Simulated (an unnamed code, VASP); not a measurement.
**TiO2 (Rutile) in two plane-wave programs**

One calculation is typed for both programs; each brings its own data sets. How far apart do they land? The cell is taken from a series of runs on this material, whose earlier steps may have relaxed, scaled, displaced or heated it; both programs get it as it stands.

Calculated with the unnamed code; plane waves, with VASP 6.6.1 beside it; G0W0 gap at r2SCAN.

## Step 1: Starting point

Symmetry: P4_2/mnm, No. 136, tetragonal system. The conventional cell has a = 4.592 Å, b = 4.592 Å, c = 2.957 Å, α = 90.00°, β = 90.00°, γ = 90.00°. Nearest to Ti lie 6 O at 1.95 to 1.98 Å. Nearest to O lie 3 Ti at 1.95 to 1.98 Å. Farther neighbours and most contacts between anions are not listed.

As a file:

```cif
data_structure
_symmetry_space_group_name_H-M 'P4_2/mnm'
_symmetry_Int_Tables_number 136
_cell_length_a 4.5922
_cell_length_b 4.5922
_cell_length_c 2.9574
_cell_angle_alpha 90.000
_cell_angle_beta 90.000
_cell_angle_gamma 90.000
_cell_volume 62.37
loop_
_atom_site_label
_atom_site_type_symbol
_atom_site_symmetry_multiplicity
_atom_site_Wyckoff_symbol
_atom_site_fract_x
_atom_site_fract_y
_atom_site_fract_z
_atom_site_occupancy
Ti1 Ti 2 a 0.00000 0.00000 0.00000 1
O1 O 4 f 0.30496 0.30496 0.00000 1
```

## Step 2: VASP: G0W0 gap, r2SCAN

Quasiparticle shifts depend on high empty states and on the cores, so they are the hardest test of two PAW sets.

Lines of VASP's logs that name or quote its potential files are left out.

The run reads the wave functions of an earlier VASP run, which isn't shown here.

Contents of INCAR:

```
SYSTEM = TiO2
PREC = Accurate
ENCUT = 440
ISMEAR = 0
SIGMA = 0.01
LREAL = .FALSE.
METAGGA = R2SCAN
LASPH = .TRUE.
NBANDS = 256
ALGO = EVGW0
NELMGW = 1
ENCUTGW = 138
NOMEGA = 64
PRECFOCK = Fast
NBANDSGW = 32
LWAVE = .FALSE.
LCHARG = .FALSE.
```

Contents of POSCAR:

```
TiO2
1.0
    4.5922000000      0.0000000000      0.0000000000
    0.0000000000      4.5922000000      0.0000000000
    0.0000000000      0.0000000000      2.9574000000
Ti O
2 4
Direct
    0.0000000000      0.0000000000      0.0000000000
    0.5000000000      0.5000000000      0.5000000000
    0.3049600000      0.3049600000      0.0000000000
    0.1950400000      0.8049600000      0.5000000000
    0.6950400000      0.6950400000      0.0000000000
    0.8049600000      0.1950400000      0.5000000000
```

Contents of KPOINTS:

```
Automatic mesh
0
Gamma
4 4 6
0 0 0
```

Potentials, in the order of the species: Ti_sv_GW and O_GW (PBE family, release 64).

The run is started by

```bash
> mpirun -np 8 vasp_std
```

Numbers of over 12 decimals in the logs are rounded to 6 here.

What it wrote:

```text
[banner, memory and clock lines left out]
running    8 mpi-ranks, on    1 nodes
 distrk:  each k-point on    8 cores,    1 groups
 distr:  one band on    1 cores,    8 groups

 POSCAR found type information on POSCAR TiO
 POSCAR found :  2 types and       6 ions
|                                                                             |
|           W    W    AA    RRRRR   N    N  II  N    N   GGGG   !!!           |
|           W    W   A  A   R    R  NN   N  II  NN   N  G    G  !!!           |
|           W    W  A    A  R    R  N N  N  II  N N  N  G       !!!           |
|           W WW W  AAAAAA  RRRRR   N  N N  II  N  N N  G  GGG   !            |
|           WW  WW  A    A  R   R   N   NN  II  N   NN  G    G                |
|           W    W  A    A  R    R  N    N  II  N    N   GGGG   !!!           |
|                                                                             |
|     For optimal performance we recommend to set                             |
|       NCORE = 2 up to number-of-cores-per-socket                            |
|     NCORE specifies how many cores store one orbital (NPAR=cpu/NCORE).      |
|     This setting can greatly improve the performance of VASP for DFT.       |
|     The default, NCORE=1 might be grossly inefficient on modern             |
|     multi-core architectures or massively parallel machines. Do your [...]  |
|     Unfortunately you need to use the default for GW and RPA                |
|     calculations (for HF NCORE is supported but not extensively tested      |
|     yet).                                                                   |
|                                                                             |

|                                                                             |
|               ----> ADVICE to this user running VASP <----                  |
|                                                                             |
|     You enforced a specific xc type in the INCAR file but a different       |
|     [... a line on the potential file left out ...]
|     I HOPE YOU KNOW WHAT YOU ARE DOING!                                     |
|                                                                             |

|                                                                             |
|           W    W    AA    RRRRR   N    N  II  N    N   GGGG   !!!           |
|           W    W   A  A   R    R  NN   N  II  NN   N  G    G  !!!           |
|           W    W  A    A  R    R  N N  N  II  N N  N  G       !!!           |
|           W WW W  AAAAAA  RRRRR   N  N N  II  N  N N  G  GGG   !            |
|           WW  WW  A    A  R   R   N   NN  II  N   NN  G    G                |
|           W    W  A    A  R    R  N    N  II  N    N   GGGG   !!!           |
|                                                                             |
|     The default for ENCUTGWSOFT is different in this version of VASP.       |
|     please manually set ENCUTGWSOFT =138 in the INCAR file.                 |
|                                                                             |

 LDA part: xc-table for (None), standard interpolation
 found WAVECAR, reading the header
 POSCAR, INCAR and KPOINTS ok, starting setup
 FFT: planning ... GRIDC
 FFT: planning ... GRID_SOFT
 FFT: planning ... GRID
 reading WAVECAR
 the WAVECAR file was read successfully
 initial charge from wavefunction

 The Fermi energy was updated, please check that it is located mid-gap
 values below the HOMO (VB) or above the LUMO (CB) will cause erroneous energies
 E-fermi :   5.6202

 calculate exact exchange contribution
 the WAVEDER file was read successfully
energies w=
    0.000    0.000    0.966    0.000    1.930    0.000    2.889    0.000
    3.843    0.000    4.787    0.000    5.722    0.000    6.647    0.000
    7.560    0.000    8.460    0.000    9.348    0.000   10.223    0.000
   11.087    0.000   11.939    0.000   12.780    0.000   13.611    0.000
   14.434    0.000   15.249    0.000   16.058    0.000   16.863    0.000
   17.665    0.000   18.466    0.000   19.268    0.000   20.072    0.000
   20.880    0.000   21.696    0.000   22.520    0.000   23.356    0.000
   24.205    0.000   25.072    0.000   25.959    0.000   26.868    0.000
   27.805    0.000   28.772    0.000   29.775    0.000   30.819    0.000
   31.909    0.000   33.051    0.000   34.255    0.000   35.527    0.000
   36.878    0.000   38.321    0.000   39.866    0.000   41.532    0.000
   43.339    0.000   45.307    0.000   47.466    0.000   49.851    0.000
   52.503    0.000   55.477    0.000   58.841    0.000   62.681    0.000
   67.114    0.000   72.291    0.000   78.422    0.000   85.801    0.000
   94.854    0.000  106.219    0.000  120.901    0.000  140.583    0.000
  168.302    0.000  210.167    0.000  280.552    0.000  423.229    0.000
 responsefunction array rank=     240
 LDA part: xc-table for (None), standard interpolation

 allocating   8 responsefunctions rank=   240
 shmem allocating  64 responsefunctions rank=   240
 response function shared by NCSHMEM nodes    1
 Doing            8  frequencies on each core in blocks of           64
NQ=   1    0.0000    0.0000    0.0000,
|.........|.........|.........|.........|.........|.........|.........|.........
 performed       1462000 updates of chi_q(r,r)
 total number of BLAS operations        550.86 Gflops
NQ=   2    0.2500    0.0000    0.0000,
|.........|.........|.........|.........|.........|.........|.........|.........
 performed       3710000 updates of chi_q(r,r)
 total number of BLAS operations       1544.33 Gflops
NQ=   3    0.5000    0.0000    0.0000,
|.........|.........|.........|.........|.........|.........|.........|.........
 performed       5434000 updates of chi_q(r,r)
 total number of BLAS operations       2286.85 Gflops
NQ=   4    0.2500    0.2500    0.0000,
|.........|.........|.........|.........|.........|.........|.........|.........
 performed       7322000 updates of chi_q(r,r)
 total number of BLAS operations       3058.41 Gflops
NQ=   5    0.5000    0.2500    0.0000,
|.........|.........|.........|.........|.........|.........|.........|.........
 performed       9570000 updates of chi_q(r,r)
 total number of BLAS operations       3977.25 Gflops
NQ=   6    0.5000    0.5000    0.0000,
|.........|.........|.........|.........|.........|.........|.........|.........
 performed      11032000 updates of chi_q(r,r)
 total number of BLAS operations       4585.37 Gflops
NQ=   7    0.0000    0.0000    0.1667,
|.........|.........|.........|.........|.........|.........|.........|.........
 performed      12821000 updates of chi_q(r,r)
 total number of BLAS operations       5336.30 Gflops
NQ=   8    0.2500    0.0000    0.1667,
|.........|.........|.........|.........|.........|.........|.........|.........
 performed      15462000 updates of chi_q(r,r)
 total number of BLAS operations       6435.00 Gflops
NQ=   9    0.5000    0.0000    0.1667,
|.........|.........|.........|.........|.........|.........|.........|.........
 performed      17710000 updates of chi_q(r,r)
 total number of BLAS operations       7337.65 Gflops
NQ=  10    0.2500    0.2500    0.1667,
|.........|.........|.........|.........|.........|.........|.........|.........
 performed      20089000 updates of chi_q(r,r)
 total number of BLAS operations       8336.03 Gflops
NQ=  11    0.5000    0.2500    0.1667,
|.........|.........|.........|.........|.........|.........|.........|.........
 performed      22730000 updates of chi_q(r,r)
 total number of BLAS operations       9415.54 Gflops
NQ=  12    0.5000    0.5000    0.1667,
|.........|.........|.........|.........|.........|.........|.........|.........
 performed      24519000 updates of chi_q(r,r)
 total number of BLAS operations      10108.61 Gflops
NQ=  13    0.0000    0.0000    0.3333,
|.........|.........|.........|.........|.........|.........|.........|.........
 performed      26308000 updates of chi_q(r,r)
 total number of BLAS operations      10892.70 Gflops
NQ=  14    0.2500    0.0000    0.3333,
|.........|.........|.........|.........|.........|.........|.........|.........
 performed      28949000 updates of chi_q(r,r)
 total number of BLAS operations      12079.85 Gflops
NQ=  15    0.5000    0.0000    0.3333,
|.........|.........|.........|.........|.........|.........|.........|.........
 performed      31197000 updates of chi_q(r,r)
 total number of BLAS operations      12998.69 Gflops
NQ=  16    0.2500    0.2500    0.3333,
|.........|.........|.........|.........|.........|.........|.........|.........
 performed      33576000 updates of chi_q(r,r)
 total number of BLAS operations      14041.14 Gflops
NQ=  17    0.5000    0.2500    0.3333,
|.........|.........|.........|.........|.........|.........|.........|.........
 performed      36217000 updates of chi_q(r,r)
 total number of BLAS operations      15101.63 Gflops
NQ=  18    0.5000    0.5000    0.3333,
|.........|.........|.........|.........|.........|.........|.........|.........
 performed      38006000 updates of chi_q(r,r)
 total number of BLAS operations      15846.02 Gflops
NQ=  19    0.0000    0.0000    0.5000,
|.........|.........|.........|.........|.........|.........|.........|.........
 performed      39468000 updates of chi_q(r,r)
 total number of BLAS operations      16508.65 Gflops
NQ=  20    0.2500    0.0000    0.5000,
|.........|.........|.........|.........|.........|.........|.........|.........
 performed      41716000 updates of chi_q(r,r)
 total number of BLAS operations      17443.83 Gflops
NQ=  21    0.5000    0.0000    0.5000,
|.........|.........|.........|.........|.........|.........|.........|.........
 performed      43440000 updates of chi_q(r,r)
 total number of BLAS operations      18238.44 Gflops
NQ=  22    0.2500    0.2500    0.5000,
|.........|.........|.........|.........|.........|.........|.........|.........
 performed      45328000 updates of chi_q(r,r)
 total number of BLAS operations      19051.50 Gflops
NQ=  23    0.5000    0.2500    0.5000,
|.........|.........|.........|.........|.........|.........|.........|.........
 performed      47576000 updates of chi_q(r,r)
 total number of BLAS operations      20053.45 Gflops
NQ=  24    0.5000    0.5000    0.5000,
|.........|.........|.........|.........|.........|.........|.........|.........
 performed      49038000 updates of chi_q(r,r)
 total number of BLAS operations      20683.10 Gflops
 resolving degeneracies of screened two electron integrals

 calculate QP shifts <psi_nk| G(iteration)W_0 |psi_nk>: iteration 1
 entering main loop
```

OUTCAR, selected parts (step 2):

```text
ion  position               nearest neighbor table
   1  0.000  0.000  0.000-   4 1.95   6 1.95   4 1.95   6 1.95   5 1.98   3 1.98
   2  0.500  0.500  0.500-   3 1.95   5 1.95   3 1.95   5 1.95   4 1.98   6 1.98
   3  0.305  0.305  0.000-   2 1.95   2 1.95   1 1.98
   4  0.195  0.805  0.500-   1 1.95   1 1.95   2 1.98
   5  0.695  0.695  0.000-   2 1.95   2 1.95   1 1.98
   6  0.805  0.195  0.500-   1 1.95   1 1.95   2 1.98

  LATTYP: Found a simple tetragonal cell.
 ALAT       =     4.5922000000
 C/A-ratio  =     0.6440050520

 Subroutine GETGRP returns: Found 16 space group operations
 (whereof  8 operations were pure point group operations)

The static configuration has the point symmetry D_2h.
 The point group associated with its full space group is D_4h.

 Found     24 irreducible k-points:

   k-points           NKPTS =     24   k-points in BZ     NKDIM =     96   number of bands    NBANDS=    256

   dimension x,y,z NGX =    32 NGY =   32 NGZ =   20
   dimension x,y,z NGXF=    64 NGYF=   64 NGZF=   40

   ENCUT  =  440.0 eV  32.34 Ry    5.69 a.u.   7.85  7.85  5.06*2*pi/ulx,y,z

   NELECT =      48.0000    total number of electrons

  energy-cutoff  :      440.00
  volume of cell :       62.37
      direct lattice vectors                 reciprocal lattice vectors
     4.592200000  0.000000000  0.000000000     0.217760550  0.000000000  0.000000000
     0.000000000  4.592200000  0.000000000     0.000000000  0.217760550  0.000000000
     0.000000000  0.000000000  2.957400000     0.000000000  0.000000000  0.338134848

 k-points in reciprocal lattice and weights: Automatic mesh
   0.00000000  0.00000000  0.00000000       0.010
   0.25000000  0.00000000  0.00000000       0.042
   0.50000000  0.00000000  0.00000000       0.021
   0.25000000  0.25000000  0.00000000       0.042
   0.50000000  0.25000000  0.00000000       0.042
   0.50000000  0.50000000  0.00000000       0.010
   0.00000000  0.00000000  0.16666667       0.021
   0.25000000  0.00000000  0.16666667       0.083
   0.50000000  0.00000000  0.16666667       0.042
[...]
0.50000000  0.25000000  0.50000000       0.042
   0.50000000  0.50000000  0.50000000       0.010

 E-fermi :   5.6202

 QP shifts <psi_nk| G(iteration)W_0 |psi_nk>: iteration 1
 for sc-GW calculations column KS-energies equals QP-energies in previous step
 and V_xc(KS)=  KS-energies - (<T + V_ion + V_H > + <T+V_H+V_ion>^1  + <V_x>^1)
 k-point   1 :       0.0000    0.0000    0.0000
  band No.  KS-energies  QP-energies   sigma(KS)   V_xc(KS)     V^pw_x(r,r')   Z            occupation Imag(sigma)
    ...
     21       3.7457       3.7780     -20.9487     -20.9926     -25.3359       0.7349       2.0000       0.2649
     22       4.0245       4.1372     -20.7041     -20.8586     -25.0510       0.7300       2.0000       0.2689
     23       4.0245       4.1372     -20.7041     -20.8586     -25.0510       0.7300       2.0000       0.2689
     24       4.5107       4.6041     -20.4757     -20.6054     -25.0189       0.7201       2.0000       0.2880
     25       6.7297       7.9325     -17.5517     -19.2116     -11.1304       0.7247       0.0000      -0.3317
     26       7.0626       8.2120     -17.3769     -18.9616     -11.1720       0.7253       0.0000      -0.3314
     27       7.2679       8.4479     -17.8673     -19.5319     -11.1973       0.7089       0.0000      -0.3693
     28       7.3603       8.5702     -18.1326     -19.8322     -11.3119       0.7118       0.0000      -0.3736
    ...

 k-point   2 :       0.2500    0.0000    0.0000
  band No.  KS-energies  QP-energies   sigma(KS)   V_xc(KS)     V^pw_x(r,r')   Z            occupation Imag(sigma)
    ...
     21       3.0416       3.0635     -19.7610     -19.7914     -24.0127       0.7211       2.0000       0.3092
     22       3.3921       3.4087     -20.5989     -20.6216     -24.8310       0.7322       2.0000       0.2696
     23       3.6519       3.7338     -20.1485     -20.2621     -24.5384       0.7203       2.0000       0.2982
     24       4.2674       4.3355     -20.2648     -20.3599     -24.8617       0.7172       2.0000       0.2976
     25       7.0271       8.2182     -17.7625     -19.4173     -11.4301       0.7198       0.0000      -0.3425
     26       7.3857       8.5235     -17.6217     -19.2113     -11.3415       0.7158       0.0000      -0.3598
     27       7.5856       8.7886     -18.3447     -20.0475     -11.4968       0.7065       0.0000      -0.3906
     28       7.6519       8.8518     -18.4728     -20.1750     -11.7010       0.7049       0.0000      -0.3920
    ...

 k-point   3 :       0.5000    0.0000    0.0000
  band No.  KS-energies  QP-energies   sigma(KS)   V_xc(KS)     V^pw_x(r,r')   Z            occupation Imag(sigma)
    ...
     21       2.8044       2.7698     -20.1821     -20.1345     -24.4893       0.7262       2.0000       0.2957
     22       2.8044       2.7698     -20.1821     -20.1345     -24.4893       0.7262       2.0000       0.2957
     23       3.7359       3.7647     -19.8554     -19.8958     -24.5051       0.7144       2.0000       0.3203
     24       3.7359       3.7647     -19.8554     -19.8958     -24.5051       0.7144       2.0000       0.3203
     25       7.4182       8.5887     -17.8680     -19.5104     -11.4671       0.7127       0.0000      -0.3689
     26       7.4182       8.5887     -17.8680     -19.5104     -11.4671       0.7127       0.0000      -0.3689
     27       7.8813       9.0746     -18.6651     -20.3736     -11.7730       0.6984       0.0000      -0.4188
     28       7.8813       9.0746     -18.6651     -20.3736     -11.7730       0.6984       0.0000      -0.4188
    ...

 k-point   4 :       0.2500    0.2500    0.0000
  band No.  KS-energies  QP-energies   sigma(KS)   V_xc(KS)     V^pw_x(r,r')   Z            occupation Imag(sigma)
    ...
     21       2.7178       2.6677     -18.9973     -18.9267     -23.7345       0.7101       2.0000       0.3782
     22       3.3048       3.2989     -20.6056     -20.5975     -24.9857       0.7308       2.0000       0.2782
     23       3.3670       3.4090     -19.9926     -20.0507     -24.1820       0.7228       2.0000       0.2936
     24       4.0861       4.1608     -20.3258     -20.4295     -24.8551       0.7206       2.0000       0.2921
     25       6.8099       8.0088     -17.5942     -19.2485     -11.2597       0.7247       0.0000      -0.3290
     26       7.3707       8.5823     -18.1451     -19.8486     -11.3039       0.7112       0.0000      -0.3753
     27       7.4662       8.6235     -17.8190     -19.4454     -11.4343       0.7116       0.0000      -0.3713
     28       7.8859       9.0781     -18.6774     -20.3858     -11.7914       0.6979       0.0000      -0.4189
    ...

[... 4 further parts left out ...]
```

## Correction: the frequency grid was too coarse

VASP gave no warning about it, but the frequency grid of VASP's run of step 2 is coarse. With NOMEGA = 64 and the range left to VASP, the grid reaches 423 eV, and near 10 eV its points lie 0.88 eV apart. Unless CSHIFT is set, fewer frequencies also mean a wider broadening of the response, and a wide broadening shifts the quasiparticle levels.

The cure is more frequencies, with the end of the grid's dense part (OMEGAMAX) set by hand. CSHIFT is fixed as well, or the broadening would change with every grid. After a fresh ground state and empty bands, the GW step runs with these changes:

```diff
-NOMEGA = 64
+NOMEGA = 384
+MAXMEM = 1400
+OMEGAMAX = 30
+CSHIFT = 0.2
```

MAXMEM only caps each rank's memory. All runs of the test:

| run | NOMEGA | OMEGAMAX (eV) | CSHIFT (eV) | spacing near 10 eV (eV) | gap (eV) |
| --- | --- | --- | --- | --- | --- |
| first run | 64 | default | default | 0.88 | 3.288 |
| the same again | 64 | default | default | 0.88 | 3.288 |
| test | 192 | 30 | 0.4 | 0.31 | 3.173 |
| test | 192 | 30 | 0.2 | 0.31 | 3.149 |
| rerun | 384 | 30 | 0.2 | 0.15 | 3.153 |

Doubling the grid from 192 to 384 points moves the gap by 4 meV. Halving the broadening from 0.4 to 0.2 eV moves it by 24 meV. The rerun is thus converged in the frequency integration to about 0.03 eV. The first run was on 8 MPI ranks of Intel Xeon Platinum 8259CL at 2.50GHz (Skylake/Cascade Lake), shared host. The new runs used another build of VASP 6.6.1, on 16 MPI ranks of AMD EPYC (Zen 3) in a virtual machine, shared host.

The quasiparticle gap on this mesh is 3.15 eV, not 3.29 eV: the first grid put it 0.14 eV (4 %) too high. The smallest direct gap goes from 3.33 to 3.19 eV. Any other number that rests on VASP's first quasiparticle levels is still that of the coarse grid. Convergence in the bands, the response cutoff and the k mesh is a separate matter, which this test doesn't settle.

[end of part 1 of 2]

[Lines on the potential files, build, host, timing and source positions are cut from VASP's logs without a mark.]

[Logs are printed without paths, hosts, clocks, repeated set-up lines and the standing remarks that a program may print on its own settings, such as how far it seeks lower states.]

[Hosts, paths, dates, database ids (printed as entryN), source tags and the programs' standing remarks are cut or masked in the printed files.]
